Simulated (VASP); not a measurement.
Write the native input for VASP 6.6.1 that does the following.

```
Task                            : G0W0 quasiparticle levels
Functional                      : LDA
Potentials or basis             : VASP PAW LDA potentials, release 64 (Al_GW, As_GW, In_d_GW)
Cutoff                          : 500 eV
k mesh                          : 2 × 2 × 2
Occupations                     : gaussian, width 0.01 eV
Spin                            : no spin polarisation
Dipole correction               : no
GW scheme                       : G0W0
GW iterations                   : 1
Cutoff of the response function : 100
Frequency points                : 48
Empty bands                     : 135
Further INCAR settings          : ALGO = EVGW0; EDIFF = 1e-08; NBANDS = 148
```

AlInAs2:

```
CELL_PARAMETERS angstrom
4.16079 0.00000 0.00000
0.00000 4.16079 0.00000
0.00000 0.00000 5.88934
ATOMIC_POSITIONS crystal
Al 0.00000 0.00000 0.00000
As 0.00000 0.50000 0.22853
As 0.50000 0.00000 0.77147
In 0.50000 0.50000 0.50000
```

These files were run (other wordings do the same):

POSCAR

```
AlInAs2
1.0
    4.1607941859      0.0000000000      0.0000000000
    0.0000000000      4.1607941859      0.0000000000
    0.0000000000      0.0000000000      5.8893366300
Al As In
1 2 1
Direct
    0.0000000000      0.0000000000      0.0000000000
    0.0000000000      0.5000000000      0.2285316911
    0.5000000000      0.0000000000      0.7714683089
    0.5000000000      0.5000000000      0.5000000000
```

INCAR.step1

```
  PREC = Accurate
  ENCUT = 500
  EDIFF = 1E-8
  ISMEAR = 0
  SIGMA = 0.01
  LREAL = F
  LASPH = T
  NELM = 80
  ALGO = Normal
  LWAVE = T
  LCHARG = F
  GGA = CA
```

INCAR.step2

```
  PREC = Accurate
  ENCUT = 500
  EDIFF = 1E-8
  ISMEAR = 0
  SIGMA = 0.01
  LREAL = F
  LASPH = T
  NELM = 1
  ALGO = Exact
  LWAVE = T
  LCHARG = F
  GGA = CA
  NBANDS = 148
  LOPTICS = T
  ISTART = 1
```

INCAR.step3

```
  PREC = Accurate
  ENCUT = 500
  EDIFF = 1E-8
  ISMEAR = 0
  SIGMA = 0.01
  LREAL = F
  LASPH = T
  ALGO = EVGW0
  LWAVE = F
  LCHARG = F
  GGA = CA
  NELMGW = 1
  NBANDS = 148
  ENCUTGW = 100.0
  NOMEGA = 48
  PRECFOCK = Fast
  ISTART = 1
  NBANDSGW = 21
```

KPOINTS

```
regular mesh
0
Gamma
  2 2 2
```

Potentials or basis: VASP PAW LDA potentials, release 64 (Al_GW, As_GW, In_d_GW).

The run is started by

```console
$ cat potpaw_LDA.64/Al_GW/POTCAR potpaw_LDA.64/As_GW/POTCAR potpaw_LDA.64/In_d_GW/POTCAR > POTCAR
$ cp INCAR.step1 INCAR
$ mpirun -np 1 vasp_std > vasp.out
$ cp INCAR.step2 INCAR
$ mpirun -np 1 vasp_std > vasp.out
$ cp INCAR.step3 INCAR
$ mpirun -np 1 vasp_std > vasp.out
```

Results of the run:

```
Quasiparticle gap                                   : 1.21 eV
Least direct quasiparticle gap                      : 1.21 eV
Band gap of the starting levels on the mesh         : 0.42 eV
Least direct gap of the starting levels on the mesh : 0.42 eV
```

Caveat: the k points lie up to 0.76 Å⁻¹ apart; screening cutoff and mesh are small and nothing is extrapolated, so the quasiparticle values aren't converged; spin-orbit coupling is left out, which moves the levels of the heavy elements.

It took 2.8 min on 1 thread of Intel(R) Xeon(R) 6975P-C (Granite Rapids) (shared host), peak memory 1.2 GiB.

Follow-up:

There is a warning in the output of the VASP run above:

```
Automatic setting of frequency mesh for GW failed. Frequency mesh
properly not suitable for determining QP energies. Consider
increasing number of kpoints.
```

The frequency grid, with NOMEGA = 48 and OMEGAMAX left to VASP, is too coarse for a Kohn–Sham gap of 0.42 eV. The warning speaks of k-points, but it appears when OMEGAMAX/NOMEGA is more than about half the Kohn–Sham gap, and a denser frequency grid ends it on the same k mesh.

So the calculation was run again with these lines in the INCAR, and nothing else changed:

```
NOMEGA = 160
OMEGAMAX = 30
```

The warning no longer appears. A third run, with NOMEGA = 256, tests whether that is enough.

|  | first run | second run | third run |
| --- | --- | --- | --- |
| quasiparticle gap (eV) | 1.21 | 1.18 | 1.17 |

Here the coarse grid did little harm: the three gaps lie within 0.04 eV. That could only be known by checking. The k mesh, the bands and the response cutoff are unchanged, so this says nothing about their convergence.

All runs used VASP 6.6.1, the later ones in a build with local bug fixes that don't change this comparison. The second took 221 s on one core of an Intel Xeon 6975P-C, on a shared host.
